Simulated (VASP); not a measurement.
# Si2Ni: input slips in a phonon run and what they do, part 2 of 3

Some phonon runs on Si2Ni get a fault in the input on purpose. Which of them show, and how? The starting structure is a measured crystal structure from the Crystallography Open Database.

VASP 6.6.1.

Results so far: reference T2g 321.3 cm⁻¹; finite displacements, else as the reference T2g 322.5 cm⁻¹.

## (4) Modes with a cutoff far too low

Level of this step: LDA, zero-moment start; plane waves and PAW (Ni, Si) (VASP).

A slip made on purpose: a cutoff far too low. Against step 2 the input has ENCUT = 150 (also changed: NELM).

Input file INCAR:

```
SYSTEM = Si2Ni
PREC = Accurate
ENCUT = 150
EDIFF = 1E-08
NELM = 60
ISMEAR = 0
SIGMA = 0.05
LREAL = .FALSE.
ALGO = Normal
GGA = CA
NBANDS = 16
ISPIN = 2
MAGMOM = 0 0 0
LASPH = .TRUE.
LMAXMIX = 4
LORBIT = 11
LWAVE = .FALSE.
LCHARG = .FALSE.
KPAR = 8
IBRION = 8
ISIF = 2
```

Input file POSCAR:

```
Si2Ni
1.0
    0.0000000000      2.6750509140      2.6750509140
    2.6750509140      0.0000000000      2.6750509140
    2.6750509140      2.6750509140      0.0000000000
Ni Si
1 2
Direct
    0.0000000000      0.0000000000      0.0000000000
    0.7500000000      0.7500000000      0.7500000000
    0.2500000000      0.2500000000      0.2500000000
```

Input file KPOINTS:

```
Automatic mesh
0
Gamma
12 12 12
0 0 0
```

PAW data sets: Ni and Si (LDA family, release 64).

The run is started by

```console
> mpirun -np 8 vasp_std
```

What it wrote:

```text
[... set-up lines as in an earlier step ...]
 entering main loop
       N       E                     dE             d eps       ncg     rms          rms(c)
DAV:   1     0.931859888973E+01    0.93186E+01   -0.37014E+03  5128   0.369E+02
DAV:   2    -0.206531944634E+02   -0.29972E+02   -0.28663E+02  6040   0.968E+01
DAV:   3    -0.210385602979E+02   -0.38537E+00   -0.38495E+00  5064   0.110E+01
DAV:   4    -0.210394394378E+02   -0.87914E-03   -0.87910E-03  6008   0.586E-01
[...]
DAV:  23    -0.142283772771E+02   -0.49389E-07   -0.11947E-10  2448   0.705E-05    0.102E-04
DAV:  24    -0.142283772907E+02   -0.13686E-07   -0.80296E-11  2400   0.472E-05    0.186E-05
DAV:  25    -0.142283772950E+02   -0.42266E-08   -0.44384E-12  2376   0.149E-05
   1 F= -.14228377E+02 E0= -.14227667E+02  d E =-.141962E-02  mag=     0.0000
 Linear response reoptimize wavefunctions to high precision
DAV:   1    -0.142283772963E+02   -0.13292E-08   -0.27405E-13  2416   0.796E-06
DAV:   2    -0.142283772963E+02   -0.25011E-11    0.29527E-13  2392   0.191E-06
 Linear response DOF=           2
[...]
RMM:   9    -0.287939557838E+00    0.17469E-06    0.48274E-09 18984   0.316E-05    0.205E-05
RMM:  10    -0.287939392207E+00    0.16563E-06   -0.15093E-09 18768   0.738E-06    0.281E-06
RMM:  11    -0.287939385305E+00    0.69023E-08   -0.24870E-10 15431   0.207E-06    0.122E-06
 first order change of Fermi-energy   0.10265E-04
 force on displaced ion       1 direction 1 : -11.604   0.000   0.000
 Linear response progress:
  Degree of freedom:   2/  2
       N       E                     dE             d eps       ncg     rms          rms(c)
RMM:   1    -0.171542783218E-01   -0.17154E-01    0.45238E-02 47240   0.831E-01
RMM:   2    -0.170137729946E-01    0.14051E-03   -0.77895E-04 29361   0.151E-01    0.108E-01
RMM:   3    -0.170623948163E-01   -0.48622E-04   -0.97223E-05 29250   0.440E-02    0.592E-02
RMM:   4    -0.171942727355E-01   -0.13188E-03   -0.58256E-05 28946   0.346E-02    0.118E-02
[...]
RMM:   9    -0.171882895542E-01    0.61898E-07    0.22363E-08 31314   0.396E-05    0.106E-05
RMM:  10    -0.171882790392E-01    0.10515E-07    0.41343E-09 28496   0.407E-06    0.495E-06
RMM:  11    -0.171882718264E-01    0.72128E-08    0.32492E-10 24768   0.167E-06    0.319E-06
 first order change of Fermi-energy   0.35548E-05
 force on displaced ion       2 direction 1 :  -8.503   0.000   0.000
 Linear response finished
```

Run time: 12 s. Hardware: 8 MPI ranks of Intel Xeon 6975P-C (Granite Rapids), shared host; peak memory 1.7 GiB; 90 s of CPU time.

OUTCAR, selected parts (step 4):

```text
  Total      -49.1826831    -49.1826831    -49.1826831      0.0000000     -0.0000000      0.0000000
  in kB    -2058.2429990  -2058.2429990  -2058.2429990      0.0000000     -0.0000000      0.0000000
  external PRESSURE =   -2058.2429990 kB  Pullay stress =       0.0000000 kB

 POSITION                                       TOTAL-FORCE (eV/Angst)
 -----------------------------------------------------------------------------------
      0.00000      0.00000      0.00000         0.000000     -0.000000      0.000000
      4.01258      4.01258      4.01258         0.000000      0.000000      0.000000
      1.33753      1.33753      1.33753        -0.000000     -0.000000     -0.000000
 -----------------------------------------------------------------------------------
    total drift:                                0.000000     -0.000000     -0.000000

 magnetization (x)
# of ion       s       p       d       tot
------------------------------------------
    1        0.000  -0.000  -0.000  -0.000
    2       -0.000  -0.000   0.000  -0.000
    3       -0.000  -0.000   0.000  -0.000
--------------------------------------------------
tot          0.000  -0.000  -0.000  -0.000

[... 1 part as in an earlier step ...]

[... 1 further part left out ...]
```

With a cutoff far too low the modes are T1u 330.9, T2g 330.1 cm⁻¹; the largest shift is +16.7 cm⁻¹, in T1u, from the reference.

## (5) Modes with perturbation theory asked for with a meta-GGA

A slip made on purpose: perturbation theory asked for with a meta-GGA. Against step 2 the input has METAGGA = R2SCAN and no GGA (also changed: NELM).

Changes to INCAR since step 4:

```diff
@@ -2,3 +2,3 @@
 PREC = Accurate
-ENCUT = 150
+ENCUT = 450
 EDIFF = 1E-08
@@ -9,3 +9,2 @@
 ALGO = Normal
-GGA = CA
 NBANDS = 16
@@ -21 +20,2 @@
 ISIF = 2
+METAGGA = R2SCAN
```

POSCAR is that of step 4.

KPOINTS is that of step 4.

The run is started by

```console
> mpirun -np 8 vasp_std
```

What it wrote:

```text
[banner, memory and clock lines left out]
running    8 mpi-ranks, on    1 nodes
[...]
[... a notice as in an earlier step ...]

|                                                                             |
|               ----> ADVICE to this user running VASP <----                  |
|                                                                             |
|     You enforced a specific xc type in the INCAR file but a different       |
|     [... a line on the potential file left out ...]
|     I HOPE YOU KNOW WHAT YOU ARE DOING!                                     |
|                                                                             |

 LDA part: xc-table for (None), standard interpolation
 POSCAR, INCAR and KPOINTS ok, starting setup
[...]
entering main loop
       N       E                     dE             d eps       ncg     rms          rms(c)
DAV:   1    -0.115639744859E+03   -0.11564E+03   -0.74572E+03  4688   0.108E+03
DAV:   2    -0.194808567187E+03   -0.79169E+02   -0.72248E+02  5224   0.210E+02
[...]
1 F= -.19412891E+03 E0= -.19412851E+03  d E =-.803901E-03  mag=    -0.0000
|                                                                             |
|     EEEEEEE  RRRRRR   RRRRRR   OOOOOOO  RRRRRR      ###     ###     ###     |
|     E        R     R  R     R  O     O  R     R     ###     ###     ###     |
|     E        R     R  R     R  O     O  R     R     ###     ###     ###     |
|     EEEEE    RRRRRR   RRRRRR   O     O  RRRRRR       #       #       #      |
|     E        R   R    R   R    O     O  R   R                               |
|     E        R    R   R    R   O     O  R    R      ###     ###     ###     |
|     EEEEEEE  R     R  R     R  OOOOOOO  R     R     ###     ###     ###     |
|                                                                             |
|     You have switched on METAGGA and linear-response routines. This         |
|     combination is currently not supported. If you have selected            |
|     LEPSILON=.TRUE., you can try using LCALCEPS=.TRUE. instead. In all      |
|     other cases, VASP will stop. SOOO sorry...                              |
|                                                                             |
|       ---->  I REFUSE TO CONTINUE WITH THIS SICK JOB ... BYE!!! <----       |
|                                                                             |

1
1
1
1
1
1
1
1
```

Run time: 42 s. Hardware: 8 MPI ranks.

VASP stopped with this message: “You have switched on METAGGA and linear-response routines. This combination is currently not supported. If you have selected LEPSILON=.TRUE., you can try using LCALCEPS=.TRUE. instead”.

## (6) Modes with a loose electronic threshold

A slip made on purpose: a loose electronic threshold. Against step 2 the input has EDIFF = 1E-04, IBRION = 6, NFREE = 2 and POTIM = 0.015 (also changed: NELM and NSW).

Changes to INCAR since step 5:

```diff
@@ -3,3 +3,3 @@
 ENCUT = 450
-EDIFF = 1E-08
+EDIFF = 1E-04
 NELM = 60
@@ -9,2 +9,3 @@
 ALGO = Normal
+GGA = CA
 NBANDS = 16
@@ -18,4 +19,6 @@
 KPAR = 8
-IBRION = 8
+IBRION = 6
+NFREE = 2
+POTIM = 0.015
+NSW = 1
 ISIF = 2
-METAGGA = R2SCAN
```

POSCAR is that of step 5.

KPOINTS is that of step 5.

The run is started by

```console
> mpirun -np 8 vasp_std
```

What it wrote:

```text
[... set-up lines as in an earlier step ...]
 entering main loop
       N       E                     dE             d eps       ncg     rms          rms(c)
[... 10 cycles as in an earlier step ...]
DAV:  11    -0.198979778295E+02    0.19903E-03   -0.62955E-04  5696   0.189E-01    0.617E-02
DAV:  12    -0.198979759108E+02    0.19187E-05   -0.27625E-05  2944   0.723E-02
   1 F= -.19897976E+02 E0= -.19897240E+02  d E =-.147091E-02  mag=    -0.0000
[...]
2 F= -.19896803E+02 E0= -.19896066E+02  d E =-.147360E-02  mag=     0.0000
[...]
3 F= -.19896800E+02 E0= -.19896064E+02  d E =-.147317E-02  mag=     0.0000
[...]
4 F= -.19897274E+02 E0= -.19896569E+02  d E =-.140939E-02  mag=     0.0000
[...]
5 F= -.19897092E+02 E0= -.19896390E+02  d E =-.140491E-02  mag=     0.0000
 Finite differences progress:
  Degree of freedom:   2/  2
  Displacement:        2/  2
  Total:               4/  4
```

It took 31 s on 8 MPI ranks; peak memory 3.8 GiB.

From OUTCAR (step 6):

```text
  Total       -0.4111131     -0.4136623     -0.4136623      0.0000000     -0.1038864      0.0000000
  in kB      -17.2046469    -17.3113260    -17.3113260      0.0000000     -4.3475370      0.0000000
  external PRESSURE =     -17.2757663 kB  Pullay stress =       0.0000000 kB

 POSITION                                       TOTAL-FORCE (eV/Angst)
 -----------------------------------------------------------------------------------
      0.00000      0.00000      0.00000        -0.072979     -0.000000     -0.000000
      3.99758      4.01258      4.01258         0.116923      0.000000      0.000000
      1.33753      1.33753      1.33753        -0.043944     -0.000000     -0.000000
 -----------------------------------------------------------------------------------
    total drift:                                0.006595     -0.000000     -0.000000

  FREE ENERGIE OF THE ION-ELECTRON SYSTEM (eV)
  ---------------------------------------------------
  free  energy   TOTEN  =       -19.8970922378 eV

  energy  without entropy=      -19.8956873282  energy(sigma->0) =      -19.89638978

 magnetization (x)
# of ion       s       p       d       tot
------------------------------------------
    1        0.000  -0.000   0.000   0.000
    2       -0.000  -0.000   0.000  -0.000
    3       -0.000  -0.000   0.000  -0.000
--------------------------------------------------
tot         -0.000  -0.000   0.000   0.000

[... 2 parts as in an earlier step ...]

[... 1 further part left out ...]
[key lines of the parts left out:]
E-fermi :  10.8183
```

With a loose electronic threshold the modes are T1u 321.4, T2g 321.2 cm⁻¹; the largest shift is +7.1 cm⁻¹, in T1u, from finite displacements, else as the reference.

## (7) Modes with a k mesh far too coarse

A slip made on purpose: a k mesh far too coarse. Against step 2 the input has a 2×2×2 mesh (also changed: NELM and KPAR).

Changes to INCAR since step 6:

```diff
@@ -3,3 +3,3 @@
 ENCUT = 450
-EDIFF = 1E-04
+EDIFF = 1E-08
 NELM = 60
@@ -18,7 +18,3 @@
 LCHARG = .FALSE.
-KPAR = 8
-IBRION = 6
-NFREE = 2
-POTIM = 0.015
-NSW = 1
+IBRION = 8
 ISIF = 2
```

POSCAR is that of step 6.

Input file KPOINTS:

```
Automatic mesh
0
Gamma
2 2 2
0 0 0
```

The run is started by

```console
> mpirun -np 8 vasp_std
```

What it wrote:

```text
[banner, memory and clock lines left out]
running    8 mpi-ranks, on    1 nodes
[...]
[... a notice as in an earlier step ...]

 LDA part: xc-table for (Slater(with rela. corr.)+CA(PZ))
 , standard interpolation
 POSCAR, INCAR and KPOINTS ok, starting setup
[...]
entering main loop
       N       E                     dE             d eps       ncg     rms          rms(c)
DAV:   1     0.529861454176E+02    0.52986E+02   -0.69946E+03   200   0.100E+03
DAV:   2    -0.180331701692E+02   -0.71019E+02   -0.63938E+02   200   0.195E+02
DAV:   3    -0.213071732660E+02   -0.32740E+01   -0.32342E+01   288   0.467E+01
DAV:   4    -0.213509886210E+02   -0.43815E-01   -0.43804E-01   248   0.518E+00
[...]
DAV:  15    -0.187162437298E+02    0.15687E-06   -0.16406E-07   280   0.548E-03    0.228E-03
DAV:  16    -0.187162437006E+02    0.29188E-07   -0.52162E-08   248   0.311E-03    0.633E-04
DAV:  17    -0.187162436995E+02    0.11285E-08   -0.88917E-09    96   0.146E-03
[...]
RMM:  10    -0.188181220468E+00    0.21054E-06   -0.19131E-10   454   0.217E-05    0.871E-06
RMM:  11    -0.188181234925E+00   -0.14457E-07    0.19424E-09   472   0.749E-06    0.184E-06
RMM:  12    -0.188181235912E+00   -0.98739E-09    0.33070E-09   396   0.390E-06    0.113E-06
 first order change of Fermi-energy   0.68795E-07
 force on displaced ion       1 direction 1 : -13.875   0.000   0.000
 Linear response progress:
  Degree of freedom:   2/  2
       N       E                     dE             d eps       ncg     rms          rms(c)
RMM:   1    -0.171204689051E-01   -0.17120E-01    0.54625E-02   739   0.113E+00
RMM:   2    -0.173328729610E-01   -0.21240E-03    0.17613E-03   501   0.442E-01    0.905E-02
RMM:   3    -0.176951853756E-01   -0.36231E-03   -0.38033E-04   537   0.121E-01    0.540E-02
RMM:   4    -0.177714930448E-01   -0.76308E-04   -0.58056E-05   496   0.526E-02    0.809E-03
[...]
RMM:  11    -0.177575637415E-01    0.44262E-07    0.29662E-08   595   0.474E-05    0.215E-05
RMM:  12    -0.177575822399E-01   -0.18498E-07   -0.17773E-09   557   0.252E-05    0.613E-06
RMM:  13    -0.177575881272E-01   -0.58873E-08    0.23718E-09   586   0.955E-06    0.244E-06
 first order change of Fermi-energy  -0.11658E+00
 force on displaced ion       2 direction 1 : -13.045   0.000   0.000
 Linear response finished
```

It took 7.8 s on 8 MPI ranks; peak memory 0.92 GiB.

Parts of OUTCAR (step 7):

```text
  Total        0.6698009      0.6698009      0.6698009      0.0000000      0.0000000     -0.0000000
  in kB       28.0304538     28.0304538     28.0304538      0.0000000      0.0000000     -0.0000000
  external PRESSURE =      28.0304538 kB  Pullay stress =       0.0000000 kB

 POSITION                                       TOTAL-FORCE (eV/Angst)
 -----------------------------------------------------------------------------------
      0.00000      0.00000      0.00000        -0.000000     -0.000000     -0.000000
      4.01258      4.01258      4.01258        -0.000000     -0.000000     -0.000000
      1.33753      1.33753      1.33753         0.000000      0.000000      0.000000
 -----------------------------------------------------------------------------------
    total drift:                               -0.000000     -0.000000      0.000000

 magnetization (x)
# of ion       s       p       d       tot
------------------------------------------
    1        0.000   0.000  -0.000  -0.000
    2        0.000   0.000   0.000   0.000
    3        0.000   0.000   0.000   0.000
--------------------------------------------------
tot          0.000   0.000  -0.000  -0.000

[... 1 part as in an earlier step ...]

[... 1 further part left out ...]
```

With a k mesh far too coarse the modes are T2g 430.4, T1u 362.8 cm⁻¹; the largest shift is +109.1 cm⁻¹, in T2g, from the reference.

## Correction: too coarse a k mesh for the modes

The input and log of the run discussed here aren't shown above.

The reference modes, of the phonon run of Si2Ni at LDA with a 12×12×12 mesh, ENCUT = 450, SIGMA = 0.05, EDIFF = 1e-08, a volume of 12.76 Å³ an atom and MAGMOM = 0 0 0, come from a 12×12×12 mesh. Force constants can need a much denser mesh than the energy does, above all for a soft mode, which is a small difference of large terms, or where a displacement moves states near the Fermi level. VASP doesn't warn of that.

Below, "first run" is the phonon run of Si2Ni at LDA with a 12×12×12 mesh, ENCUT = 450, SIGMA = 0.05, EDIFF = 1e-08, a volume of 12.76 Å³ an atom and MAGMOM = 0 0 0, whose input and log are not printed here. The reruns have denser meshes. Changes from the first run's INCAR to the rerun's:

```diff
-KPAR = 8
```

The rerun's KPOINTS:

```
Automatic mesh
0
Gamma
36 36 36
0 0 0
```

KPAR sets how the ranks divide the work, and VASP may round the number of bands up to suit it. The runs side by side (optical modes are numbered from each first run's own lowest and followed by their patterns; imaginary ones are negative):

| run | k mesh | optical mode 1 (cm⁻¹) | optical mode 4 (cm⁻¹) | wall time |
| --- | --- | --- | --- | --- |
| first run | 12×12×12 | 314.2 | 321.3 | 68 s on 8 ranks |
| the same again | 12×12×12 | 314.2 | 321.2 | 64 s on 8 ranks |
| test | 16×16×16 | 315.8 | 334.2 | 3.8 min on 4 ranks |
| test | 20×20×20 | 315.0 | 328.4 | 9 min on 4 ranks |
| test | 24×24×24 | 315.4 | 333.2 | 11 min on 8 ranks |
| test | 30×30×30 | 315.1 | 340.6 | 10 min on 16 ranks |
| rerun | 36×36×36 | 315.4 | 332.3 | 22 min on 8 ranks |

The series hasn't fully settled: over its last three rows optical mode 4 still varies by 8.3 cm⁻¹, so the rerun is uncertain by about that much. The first run was on 8 MPI ranks of Intel Xeon 6975P-C (Granite Rapids), shared host. The later ones used another build of VASP 6.6.1, on AMD EPYC (Zen 3, Zen 4 and Zen 5) in virtual machines on shared hosts, so their times compare only roughly.

Optical mode 4 goes from 321.3 to 332.3 cm⁻¹ (+3.4 %). The rerun is the best estimate, in place of the reference's values. Runs above that weren't repeated still carry their own mesh's error, and shouldn't be taken as converged.

[end of part 2 of 3]

[Lines on the potential files, build, host, timing and source positions are cut from VASP's logs without a mark.]

[Logs are printed without paths, hosts, clocks, repeated set-up lines and the standing remarks that a program may print on its own settings, such as how far it seeks lower states.]

[Hosts, paths, dates, database ids (printed as entryN), source tags and the programs' standing remarks are cut or masked in the printed files.]
